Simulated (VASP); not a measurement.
Input of a VASP 6.6.1 run:

The input INCAR:

```
PREC = Accurate
ENCUT = 600
EDIFF = 1E-7
ISMEAR = -1
SIGMA = 0.05
LREAL = F
LASPH = T
NELM = 200
ALGO = Normal
ISIF = 3
LWAVE = F
LCHARG = F
ISPIN = 2
MAGMOM = 0 0 4 0 0 0
LORBIT = 11
LMAXMIX = 4
LDIPOL = T
IDIPOL = 3
DIPOL = 0.5 0.5 0.497
GGA = PE
IVDW = 12
IBRION = 2
NSW = 100
EDIFFG = -0.01
GGA_COMPAT = F
NELMIN = 4
NELMDL = -8
```

KPOINTS

```
Automatic mesh
0
Gamma
  9 9 1
```

The input POSCAR:

```
HfFeSe2I2
1.0
    3.7339820000      0.0000000000      0.0000000000
   -1.8669910000      3.2337232693      0.0000000000
    0.0000000000      0.0000000000     27.8921293538
I Fe Se Hf
2 1 2 1
Direct
    0.6666666667      0.3333333333      0.3226716715
    0.3333333333      0.6666666667      0.4363616185
    0.0000000000      0.0000000000      0.3795166450
    0.6666666667      0.3333333333      0.5510893239
    0.3333333333      0.6666666667      0.6773283285
    0.0000000000      0.0000000000      0.6142088262
```

Potentials or basis: VASP PAW PBE potentials, release 64 (I, Fe, Se, Hf_pv).

The run is started by

```bash
$ cat potpaw_PBE.64/I/POTCAR potpaw_PBE.64/Fe/POTCAR potpaw_PBE.64/Se/POTCAR potpaw_PBE.64/Hf_pv/POTCAR > POTCAR
$ mpirun -np 1 vasp_std > vasp.out
```

Question: Predict the band gap on the k mesh.

Answer: Zero (filled and empty bands overlap).

Question: Estimate the site moments.

Answer: I +0.18; Fe +3.38; Se +0.00; Hf +0.01 μB.

Final structure:
```
I Fe Se Hf
1.0
     3.83554    0.00000    0.00000
    -1.91777    3.32167    0.00000
     0.00000    0.00000   27.38304
I Fe Se Hf
2 1 2 1
Direct
  0.66667 0.33333 0.31608
  0.33333 0.66667 0.44247
  0.00000 0.00000 0.37972
  0.66667 0.33333 0.55827
  0.33333 0.66667 0.67031
  0.00000 0.00000 0.61432
```

Caveat: the relaxation moved the vacuum too, so the length across it says nothing of the material; spin-orbit coupling is left out, which moves the levels of the heavy elements; semilocal functionals often make such compounds metallic where correlation or magnetic order opens a gap, which also shifts bond lengths. With open d or f shells a metallic result of PBE can be an artefact of self-interaction; +U or a hybrid may open a gap.

The PBE+D3(BJ) cell relaxation behind this (6 atoms in its input) needed 3.2 h of wall time on one MPI rank of Intel Xeon 6975P-C (Granite Rapids). The host was shared with other jobs.

Refining the calculation:

A setting needs another look in the VASP run above. ISIF = 3 relaxes the whole cell, including the vector across the vacuum. That length has no physical value to relax to, so the relaxed volume means nothing, and if the vacuum shrinks the periodic images begin to interact. Only the in-plane vectors should relax.

The run was repeated with this line in the INCAR, and nothing else changed:

```
LATTICE_CONSTRAINTS = .TRUE. .TRUE. .FALSE.
```

|  | first run | second run |
| --- | --- | --- |
| length of the vector across the vacuum (Å) | 27.383 | 27.892 |
| relaxed length of the first cell vector (Å) | 3.836 | 3.810 |
| relaxed length of the second cell vector (Å) | 3.836 | 3.810 |

The first run's third vector and volume are artefacts of the relaxation. The in-plane vectors differ by up to 0.026 Å between the runs.

Both runs used VASP 6.6.1, the later one in a build with local bug fixes that don't change this comparison. The second took 133 min on one core of an Intel Xeon 6975P-C, on a shared host.
